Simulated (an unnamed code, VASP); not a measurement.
# Cross-check of Y2C between VASP and the unnamed code

One calculation is typed for both programs; each brings its own data sets. How far apart do they land? Of the first pair: The structure shown is the start of the unnamed-code relaxation below; VASP solves that cell, so the two are compared at the walk's first step.

Calculated with the unnamed code; plane waves, with VASP 6.6.1 beside it; PBEsol.

### Step 1. Starting point

The cell holds 3 atoms: 1 C and 2 Y. Its edges and angles: a = 3.600 Å, b = 3.600 Å, c = 28.600 Å, α = 90.0°, β = 90.0°, γ = 120.0°. Vacuum lies along c. The height across the vacuum is the one that the program set for its solve, not the one typed.

### Step 2. The unnamed code: relaxation, PBEsol

The unnamed code runs on its default PAW (the set named soft_2) files.

The two programs are compared at the cell with which this relaxation starts, whose forces are those of its first step.

The input, input.yaml:

```yaml
crystal:
  lattice:
    - [3.6, 0.0, 0.0]
    - [-1.8, 3.11769, 0.0]
    - [0.0, 0.0, 20.0]
  atoms:
    - { symbol: C, position: [0.0, 0.0, 0.5] }
    - { symbol: "Y", position: [0.333333, 0.666667, 0.56] }
    - { symbol: "Y", position: [0.666667, 0.333333, 0.44] }
  periodic: [true, true, false]
kpoints:
  mp_grid: { grid: [6, 6, 1] }
hamiltonian:
  xc: pbesol
scf:
  occupations: { method: gaussian, width: 0.1 }
output:
  forces: true
  stress: true
  eigenvalues: true
relax:
  adjacent_minimum: "off"
  f_tol: 0.05
  max_steps: 80
  cell: { stress_2d_tol: 0.02 }
```

Started as:

```sh
$ dft run input.yaml --threads 8 --pin off --max-ram 14336MiB --backend cpu --events-out ev --progress --plain --runs-dir out
```

Numbers of over 12 decimals in the logs are rounded to 6 here.

The log of the run:

```text
Warning: crystal.periodic: the lattice vector that does not repeat stood 0.000° off the slab's normal, 20.000 Å along it as the deck builds it. The run solves the slab on a vector along the normal, 28.600 Å long, with every atom where it was (on the deck's vector they left 17.60 Å outside them, and the widest stretch free of ions among them is 1.20 Å). A fractional position that the run reports is one of the run's ce [...]
Warning: the atoms were moved onto the symmetric positions of the space group found under crystal.symmetry.tolerance 1.0e-5 (fractional; no operation is sought that the atoms, as they stand in a round, miss by more than twice it, and no atom is moved by as much as it), and the run uses the moved positions. Before a round's move an operation carried an atom to 3.60e-6 Å from where it should land, the largest such dist [...]
[...]
Crystal: 3 atoms, lattice volume = 307.832 Å³
Basis set: ecut = 420 eV, 5945 PW (Γ), exchange–correlation on 50×50×384 points (8 copies of the dense FFT grid, shifted against one another)
iter 1 solved again at ethr=8.75e-5 eV; its pass at ethr=3.10e-3 eV (dr2=2.28e-2 eV) is discarded
SCF iter   1: F=—  HF=-7836.681401 eV  |F-HF|=—  |Δ(HF+E_count)|=         —  Δρ=1.26e-3  dr2=2.31e-2  ethr=8.75e-5  ⟨swp⟩=2.0  Hψ=973  notcnv=0
preconditioner: auto → LDOS  [metal: Δε(μ)=0.102 eV  Ē_g=4.708 eV  σ=0.100 eV  W_gap=0.49  n_scr=16 (ndim 8)  ℏωp=6.7 eV  f_vac=0.703  D(μ)=4.81/eV (n_scr^D=14)  β→1.0]
SCF iter   2: F=—  HF=-7836.678298 eV  |F-HF|=—  |Δ(HF+E_count)|=   3.10e-3  Δρ=7.79e-4  dr2=1.88e-3  ethr=8.75e-5  ⟨swp⟩=2.0  Hψ=175  notcnv=0
SCF iter   3: F=—  HF=-7836.678078 eV  |F-HF|=—  |Δ(HF+E_count)|=   2.20e-4  Δρ=2.66e-4  dr2=4.34e-4  ethr=7.24e-6  ⟨swp⟩=3.1  Hψ=236  notcnv=0
SCF iter   4: F=—  HF=-7836.678019 eV  |F-HF|=—  |Δ(HF+E_count)|=   5.89e-5  Δρ=5.11e-5  dr2=4.45e-5  ethr=1.67e-6  ⟨swp⟩=2.3  Hψ=158  notcnv=0
SCF iter   5: F=—  HF=-7836.678142 eV  |F-HF|=—  |Δ(HF+E_count)|=   1.23e-4  Δρ=2.08e-5  dr2=2.82e-6  ethr=1.71e-7  ⟨swp⟩=2.6  Hψ=192  notcnv=0
SCF iter   6: F=—  HF=-7836.678143 eV  |F-HF|=—  |Δ(HF+E_count)|=   6.73e-7  Δρ=7.09e-6  dr2=3.94e-7  ethr=1.15e-9  ⟨swp⟩=12.1  Hψ=828  notcnv=0
SCF iter   7: F=-7836.678143 eV  HF=-7836.678143 eV  |F-HF|=3.11e-9  |Δ(HF+E_count)|=   2.03e-7  Δρ=2.32e-6  dr2=5.20e-8  ethr=1.15e-9  ⟨swp⟩=6.1  Hψ=507  notcnv=0
SCF 4 converged in 7 iterations: F = -7836.678143 eV  dr2 = 5.20e-8
relax step   4: F+E_penalty+E_count = -7836.67814335 eV  Δ(F+E_penalty+E_count) = -7.418e-3 eV  max|allowed force component| = 3.890e-2 eV/Å  Δτ_max = 0.0015 Å  P = -0.153 N/m  Ω = 307.832 Å³  energy of the carried Pulay correction = +1.286e-3 eV  fix = [c, alpha, beta]  reactions: c -0.000 N/m  (7 SCF iters, dr2 threshold 3.00e-7 eV, accepted)
[...]
relax step   5: F+E_penalty+E_count = -7836.67873224 eV  Δ(F+E_penalty+E_count) = -5.889e-4 eV  max|allowed force component| = 3.629e-3 eV/Å  Δτ_max = 0.0054 Å  P = +0.005 N/m  Ω = 306.473 Å³  energy of the carried Pulay correction = +1.421e-3 eV  fix = [c, alpha, beta]  reactions: c +0.000 N/m  (7 SCF iters, dr2 threshold 3.83e-8 eV, accepted)
[...]
relax step   6: F+E_penalty+E_count = -7836.67766464 eV  Δ(F+E_penalty+E_count) = +1.068e-3 eV  max|allowed force component| = 3.635e-3 eV/Å  Δτ_max = 0.0000 Å  P = -0.015 N/m  Ω = 306.473 Å³  fix = [c, alpha, beta]  reactions: c -0.000 N/m  stress off target by 1.51e-2 N/m on what of the cell is left free  SCF on the basis re-selected at this cell (its energy is not comparable with the rows above)  (7 SCF iters)
basis re-selected at this cell: Δ(F+E_penalty+E_count) = +1.068e-3 eV, ΔP = -0.020 N/m vs the last step (what re-selecting the basis moved, of the pressure what is left beyond the Pulay correction that the steps carried, after the strain that the cell walked since its last selection, with what the two solves' SCF thresholds leave and, on support functions, any second-order correction that the steps lacked; it is no measure of the basis error at this ecutwfc). The dense FFT grid was sized anew with the basis: this SCF ran on 24×24×192 points, the steps before it on 25×25×192, so part of this shift can come from that change (see relax.cell in the input reference). [rest of the remark cut]
SCF converged after 7 iterations
Free energy (F): -7836.677665 eV
Harris-Foulkes:  -7836.677665 eV  (|F-HF|=4.18e-11)
Internal energy: -7836.651231 eV  (E = F + TS)
E sigma→0 (E₀):  -7836.664448 eV
Entropy (-TS):   -0.026434 eV (-8.811 meV/atom)
Fermi energy:    -3.886148 eV
--- Per-component energies (eV) ---
  E_band       = -565.596223
  E_kinetic    = 700.340953
  E_local      = -33263.904107  (includes V_loc(G=0)·N_el)
  E_nonlocal   = 130.497023
  E_hartree    = 16219.790837
  E_xc         = -391.888715
  E_vxc        = -456.728503  (∫ρ·V_xc dr)
  E_paw        = -5641.727459  (= ΣΔE_a)
  E_vpaw       = -115.383080  (= ΣTr[D̂ρ^β])
  E_aug_tail   = 0.000010  (compensation charges beyond the density's cutoff)
  E_ewald      = 14409.921583
  E_core_change = 0.318646  (= ΣΔE_core)
  E_smearing   = -0.026434  (= −TS)
  E_closure    = -0.000000  (closes the sum)
  Σ components = -7836.677665   (vs F -7836.677665, Δ=0.00e0)
--- Forces (eV/Å), atoms counted from 1 ---
  atom   1  C      0.00000000     0.00000000     0.00000000
  atom   2  Y      0.00000000    -0.00000000     0.00363544
  atom   3  Y      0.00000000     0.00000000    -0.00363544
  max |Σ_I F_I| component: 3.70e-17 eV/Å
--- 2D stress c σ (N/m, compression-positive) ---
       -0.015068      -0.000000      -0.000000
        0.000000      -0.015068       0.000000
       -0.000000       0.000000      -0.000000
  P = ½ c Tr σ = -0.0151 N/m
--- Band table (eV; the first three rows and the last of 7) ---
  k-point 0: bands = ["-45.9097", "-45.8276", "-26.3898", "-25.7840", "-25.7064", "-25.7064", "-25.6375", "-25.6375", "-13.2302", "-7.9065", "-5.4638", "-5.4638", "-4.9355", "-4.1786", "-2.5139", "-1.8021", "-1.8021"]
  k-point 1: bands = ["-45.8895", "-45.8171", "-26.3516", "-25.9127", "-25.7763", "-25.7590", "-25.7426", "-25.6545", "-13.0234", "-7.3395", "-6.2666", "-5.3586", "-4.3011", "-4.0284", "-2.8956", "-2.1814", "-1.3269"]
  k-point 2: bands = ["-45.8461", "-45.7988", "-26.3399", "-26.2053", "-25.9569", "-25.8511", "-25.7808", "-25.6996", "-12.7273", "-7.0830", "-5.9377", "-5.2921", "-4.2293", "-3.7777", "-3.4097", "-1.4439", "-1.2887"]
  k-point 6: bands = ["-45.7991", "-45.7991", "-26.2622", "-26.2039", "-26.2039", "-25.9973", "-25.8252", "-25.8252", "-12.5425", "-6.2612", "-6.2612", "-5.5283", "-3.2129", "-3.2129", "-3.1851", "-2.0686", "-0.4598"]
--- Relaxed structure (5 steps of the walk, 5 accepted, 1 SCFs on fresh bases) ---
  F+E_penalty+E_count = -7836.67766464 eV   max|allowed force component| = 3.635e-3 eV/Å   (the final SCF, on the basis selected at the relaxed cell)
  cell:  # Å, volume = 306.4734 Å³
    - [3.517613, 0.0, 0]
    - [-1.758807, 3.046342, 0]
    - [0, 0, 28.6]
  atoms:
    - { symbol: C, position: [0, 0, 0.349650] }
    - { symbol: Y, position: [0.333333, 0.666667, 0.396108] }
    - { symbol: Y, position: [0.666667, 0.333333, 0.303193] }
```

Run time: 5.3 s. Hardware: 8 threads of Arm Neoverse V1, shared host; peak memory 0.6 GiB.

Reading the cycles: dr2 is the Hartree energy of the density residual (eV), the measure of convergence; HF is the Harris–Foulkes estimate of the energy, which meets the free energy F at convergence.

### Step 3. VASP: single point, PBEsol, start cell, pair 1

The same cell, functional, mesh and smearing now go to VASP, with its own data sets.

Lines of VASP's logs that name or quote its potential files are left out.

The input, INCAR:

```
SYSTEM = Y2C
PREC = Accurate
ENCUT = 520
EDIFF = 1E-06
NELM = 120
ISMEAR = 0
SIGMA = 0.1
LREAL = .FALSE.
ALGO = Normal
GGA = PS
NBANDS = 19
LASPH = .TRUE.
LORBIT = 11
LWAVE = .FALSE.
LCHARG = .FALSE.
ISIF = 2
LDIPOL = .TRUE.
IDIPOL = 3
DIPOL = 0.5 0.5 0.35
LVHAR = .TRUE.
GGA_COMPAT = .FALSE.
NELMDL = -8
KPAR = 2
```

The input, POSCAR:

```
Y2C
1.0
    3.5999990000      0.0000000000      0.0000000000
   -1.8000000000      3.1176910000      0.0000000000
    0.0000000000      0.0000000000     28.6000000000
C Y
1 2
Direct
    0.0000000000      0.0000000000      0.3496503497
    0.3333333190      0.6666664528      0.3916083916
    0.6666667984      0.3333332264      0.3076923077
```

The input, KPOINTS:

```
Automatic mesh
0
Gamma
6 6 1
0 0 0
```

The projector-augmented-wave data sets are C and Y_sv (PBE family, release 64).

Started as:

```sh
$ mpirun -np 2 vasp_std
```

The log of the run:

```text
[banner, memory and clock lines left out]
running    2 mpi-ranks, on    1 nodes
 distrk:  each k-point on    1 cores,    2 groups
 distr:  one band on    1 cores,    1 groups

 POSCAR found type information on POSCAR C Y
 POSCAR found :  2 types and       3 ions
|                                                                             |
|               ----> ADVICE to this user running VASP <----                  |
|                                                                             |
|     You enforced a specific xc type in the INCAR file but a different       |
|     [... a line on the potential file left out ...]
|     I HOPE YOU KNOW WHAT YOU ARE DOING!                                     |
|                                                                             |

 LDA part: xc-table for (Slater+PW92), standard interpolation
 POSCAR, INCAR and KPOINTS ok, starting setup
 FFT: planning ... GRIDC
 FFT: planning ... GRID_SOFT
 FFT: planning ... GRID
 WAVECAR not read
 entering main loop
       N       E                     dE             d eps       ncg     rms          rms(c)
DAV:   1     0.124101770230E+03    0.12410E+03   -0.12273E+04   354   0.104E+03
DAV:   2    -0.139335839792E+02   -0.13804E+03   -0.13485E+03   365   0.234E+02
DAV:   3    -0.304854516364E+02   -0.16552E+02   -0.16463E+02   428   0.570E+01
DAV:   4    -0.315115673197E+02   -0.10261E+01   -0.10222E+01   403   0.149E+01
DAV:   5    -0.315355907886E+02   -0.24023E-01   -0.24022E-01   428   0.204E+00
DAV:   6    -0.315358842280E+02   -0.29344E-03   -0.29343E-03   401   0.250E-01
DAV:   7    -0.315358950033E+02   -0.10775E-04   -0.10775E-04   396   0.433E-02
DAV:   8    -0.315358952444E+02   -0.24115E-06   -0.24094E-06   385   0.618E-03    0.497E+01
DAV:   9    -0.234287537142E+02    0.81071E+01   -0.49841E+01   333   0.289E+01    0.337E+01
DAV:  10    -0.230342193384E+02    0.39453E+00   -0.43939E+00   326   0.910E+00    0.721E+00
DAV:  11    -0.229777828354E+02    0.56437E-01   -0.58076E-01   444   0.302E+00    0.246E+00
DAV:  12    -0.229758319097E+02    0.19509E-02   -0.12018E-01   323   0.227E+00    0.418E-01
DAV:  13    -0.229747005681E+02    0.11313E-02   -0.29553E-02   318   0.105E+00    0.411E-01
DAV:  14    -0.229751873170E+02   -0.48675E-03   -0.33460E-03   338   0.342E-01    0.825E-02
[...]
DAV:  19    -0.229775991529E+02   -0.87634E-04   -0.29224E-05   339   0.161E-02    0.820E-03
DAV:  20    -0.229776085073E+02   -0.93544E-05   -0.64263E-06   278   0.832E-03    0.254E-03
DAV:  21    -0.229776467884E+02   -0.38281E-04   -0.56465E-06   251   0.588E-03    0.265E-03
DAV:  22    -0.229776537341E+02   -0.69457E-05   -0.18778E-06   262   0.283E-03    0.155E-03
DAV:  23    -0.229776609555E+02   -0.72214E-05   -0.46621E-07   235   0.265E-03    0.103E-03
DAV:  24    -0.229776650554E+02   -0.40999E-05   -0.47591E-08   187   0.936E-04    0.491E-04
DAV:  25    -0.229776695105E+02   -0.44552E-05   -0.20936E-07   211   0.678E-04    0.268E-04
DAV:  26    -0.229776698953E+02   -0.38477E-06   -0.11941E-08   184   0.425E-04
   1 F= -.22977670E+02 E0= -.22971791E+02  d E =-.117569E-01
```

OUTCAR, selected parts (step 3):

```text
ion  position               nearest neighbor table
   1  0.000  0.000  0.350-   3 2.40   2 2.40   2 2.40   3 2.40   3 2.40   2 2.40
   2  0.333  0.667  0.392-   1 2.40   1 2.40   1 2.40   3 3.17   3 3.17   3 3.17
   3  0.667  0.333  0.308-   1 2.40   1 2.40   1 2.40   2 3.17   2 3.17   2 3.17

  LATTYP: Found a hexagonal cell.
 ALAT       =     3.5999990000
 C/A-ratio  =     7.9444466512

 Subroutine GETGRP returns: Found 12 space group operations
 (whereof  6 operations were pure point group operations)

The static configuration has the point symmetry C_3v.
 The point group associated with its full space group is D_3d.

 Found      7 irreducible k-points:

   k-points           NKPTS =      7   k-points in BZ     NKDIM =      7   number of bands    NBANDS=     19

   dimension x,y,z NGX =    28 NGY =   28 NGZ =  216
   dimension x,y,z NGXF=    56 NGYF=   56 NGZF=  432

   ENCUT  =  520.0 eV  38.22 Ry    6.18 a.u.   6.69  6.69 53.18*2*pi/ulx,y,z

   NELECT =      26.0000    total number of electrons

 k-points in reciprocal lattice and weights: Automatic mesh
   0.00000000  0.00000000  0.00000000       0.028
   0.16666667 -0.00000000  0.00000000       0.167
   0.33333333 -0.00000000  0.00000000       0.167
   0.50000000  0.00000000  0.00000000       0.083
   0.16666667  0.16666667  0.00000000       0.167
   0.33333333  0.16666667  0.00000000       0.333
   0.33333333  0.33333333  0.00000000       0.056

 dipolmoment           0.000000      0.000000      0.000000 electrons x Angstroem

 average (electrostatic) potential at core
       1 -55.7402       2 -41.8057       3 -41.8057

 E-fermi :  -2.0326

 k-point     1 :       0.0000    0.0000    0.0000
  band No.  band energies     occupation
    ...
     10      -6.1253      2.00000
     11      -4.2230      2.00000
     12      -4.2230      2.00000
     13      -3.0539      2.00000
     14      -2.4488      2.00000
     15      -0.3104      0.00000
     16      -0.3104      0.00000
     17       0.0459      0.00000
     18       1.1926      0.00000
     19       1.2734      0.00000

 k-point     2 :       0.1667   -0.0000    0.0000
  band No.  band energies     occupation
    ...
     10      -5.6113      2.00000
     11      -4.7791      2.00000
     12      -4.0596      2.00000
     13      -2.4274      2.00000
     14      -2.2556      1.99838
     15      -1.1567      0.00000
     16       0.0510      0.00000
     17       0.1154      0.00000
     18       0.5641      0.00000
     19       1.5900      0.00000

 k-point     3 :       0.3333   -0.0000    0.0000
  band No.  band energies     occupation
    ...
      9     -11.0225      2.00000
     10      -5.3997      2.00000
     11      -4.0832      2.00000
     12      -3.8389      2.00000
     13      -2.2652      1.99899
     14      -1.9714      0.38679
     15      -1.5781      0.00000
     16       0.1146      0.00000
     17       0.5993      0.00000
     18       0.9821      0.00000
    ...

  Total        0.5040258      0.5040259      3.0421134     -0.0000001     -0.0000000     -0.0000000
  in kB        2.5157175      2.5157182     15.1839409     -0.0000004     -0.0000000     -0.0000000
  external PRESSURE =       6.7384589 kB  Pullay stress =       0.0000000 kB

  energy-cutoff  :      520.00
  volume of cell :      321.00
      direct lattice vectors                 reciprocal lattice vectors
     3.599999000  0.000000000  0.000000000     0.277777855  0.160375143  0.000000000
    -1.800000000  3.117691000  0.000000000     0.000000000  0.320750196  0.000000000
     0.000000000  0.000000000 28.600000000     0.000000000  0.000000000  0.034965035

 POSITION                                       TOTAL-FORCE (eV/Angst)
 -----------------------------------------------------------------------------------
      0.00000      0.00000     10.00000        -0.000000      0.000000     -0.000000
      0.00000      2.07846     11.20000         0.000000     -0.000000      1.269991
      1.80000      1.03923      8.80000        -0.000000      0.000000     -1.269991
 -----------------------------------------------------------------------------------
    total drift:                               -0.000656      0.000656      0.000000

  FREE ENERGIE OF THE ION-ELECTRON SYSTEM (eV)
  ---------------------------------------------------
  free  energy   TOTEN  =       -22.9776698953 eV

  energy  without entropy=      -22.9659129603  energy(sigma->0) =      -22.97179143

 vacuum level on the upper side and lower side of the slab         1.630         1.630

 total charge
# of ion       s       p       d       f       tot
--------------------------------------------------
    1        0.883   1.447   0.000   0.000   2.330
    2        2.245   6.384   1.220   0.050   9.899
    3        2.245   6.384   1.220   0.050   9.899
--------------------------------------------------
tot          5.372  14.215   2.440   0.100  22.128

[... 3 further parts left out ...]
```

The run ends at a pressure of 0.67 GPa, with forces up to 1.3 eV/Å.

### Step 4. Comparison

Known differences besides the potentials themselves: the unnamed code cuts the interaction across the vacuum, VASP repeats the sheet with a dipole correction (LDIPOL); the unnamed code makes its cores anew for this functional, VASP keeps those of its PBE data sets; the unnamed code takes its cutoff from its data sets, VASP runs at 520 eV. Total energies have different zeros and are not compared.

Forces (eV/Å; atoms numbered as in POSCAR):

| atom | unnamed code x, y, z | VASP x, y, z |
| --- | --- | --- |
| C1 | 0.000, 0.000, 0.000 | 0.000, 0.000, 0.000 |
| Y2 | 0.000, 0.000, 1.278 | 0.000, 0.000, 1.270 |
| Y3 | 0.000, 0.000, -1.278 | 0.000, 0.000, -1.270 |

The forces differ by 4.0 meV/Å r.m.s., which is 0.7 % of the r.m.s. force of 0.599 eV/Å (both taken over all components). Where the cell holds vacuum, a pressure given here is an average over it and none of the material.

### Step 5. The unnamed code: relaxation, PBEsol

This run makes the geometry at which the two programs are then compared.

The structure compared here is the end of the unnamed-code relaxation.

This is the run of step 2 again, met here at its other cell.

### Step 6. VASP: single point, PBEsol, relaxed cell, pair 2

The same cell, functional, mesh and smearing now go to VASP, with its own data sets.

INCAR is that of step 3.

The input, POSCAR:

```
Y2C
1.0
    3.5176132197      0.0000000000      0.0000000000
   -1.7588066098      3.0463424089      0.0000000000
    0.0000000000      0.0000000000     28.6000000000
C Y
1 2
Direct
    0.0000000000      0.0000000000      0.3496503497
    0.3333333333      0.6666666667      0.3961080044
    0.6666666667      0.3333333333      0.3031926950
```

KPOINTS is that of step 3.

Started as:

```sh
$ mpirun -np 2 vasp_std
```

The log of the run:

```text
[banner, memory and clock lines left out]
running    2 mpi-ranks, on    1 nodes
[...]
[... a notice as in an earlier step ...]

 LDA part: xc-table for (Slater+PW92), standard interpolation
 POSCAR, INCAR and KPOINTS ok, starting setup
[...]
entering main loop
       N       E                     dE             d eps       ncg     rms          rms(c)
DAV:   1     0.129721689628E+03    0.12972E+03   -0.12196E+04   354   0.105E+03
DAV:   2    -0.116312561863E+02   -0.14135E+03   -0.13896E+03   376   0.230E+02
DAV:   3    -0.298280245966E+02   -0.18197E+02   -0.18075E+02   411   0.582E+01
DAV:   4    -0.312867120800E+02   -0.14587E+01   -0.14315E+01   395   0.170E+01
[...]
DAV:  24    -0.231341288072E+02   -0.25375E-05   -0.47246E-08   227   0.983E-04    0.786E-04
DAV:  25    -0.231341311063E+02   -0.22991E-05   -0.44190E-08   218   0.826E-04    0.502E-04
DAV:  26    -0.231341315784E+02   -0.47206E-06   -0.16603E-08   219   0.307E-04
   1 F= -.23134132E+02 E0= -.23120870E+02  d E =-.265224E-01
```

Hardware: 2 MPI ranks of Intel Xeon 6975P-C (Granite Rapids), shared host.

OUTCAR, selected parts (step 6):

```text
  Total       -0.0438571     -0.0438571     -0.0066592     -0.0000000      0.0000000     -0.0000000
  in kB       -0.2292755     -0.2292755     -0.0348127     -0.0000000      0.0000000     -0.0000000
  external PRESSURE =      -0.1644545 kB  Pullay stress =       0.0000000 kB

 POSITION                                       TOTAL-FORCE (eV/Angst)
 -----------------------------------------------------------------------------------
      0.00000      0.00000     10.00000         0.000000      0.000000      0.000000
     -0.00000      2.03089     11.32869         0.000000     -0.000000      0.000206
      1.75881      1.01545      8.67131        -0.000000      0.000000     -0.000206
 -----------------------------------------------------------------------------------
    total drift:                                0.000000     -0.000000     -0.000001

  FREE ENERGIE OF THE ION-ELECTRON SYSTEM (eV)
  ---------------------------------------------------
  free  energy   TOTEN  =       -23.1341315784 eV

  energy  without entropy=      -23.1076091788  energy(sigma->0) =      -23.12087038

[... 1 part as in an earlier step ...]

[... 2 further parts left out ...]
[key lines of the parts left out:]
E-fermi :  -2.1602
```

The run ends at a pressure of -0.02 GPa, with forces up to 2.1e-4 eV/Å.

[end of part 1 of 2]

[Lines on the potential files, build, host, timing and source positions are cut from VASP's logs without a mark.]

[Logs are printed without paths, hosts, clocks, repeated set-up lines and the standing remarks that a program may print on its own settings, such as how far it seeks lower states.]

[Hosts, paths, dates, database ids (printed as entryN), source tags and the programs' standing remarks are cut or masked in the printed files.]
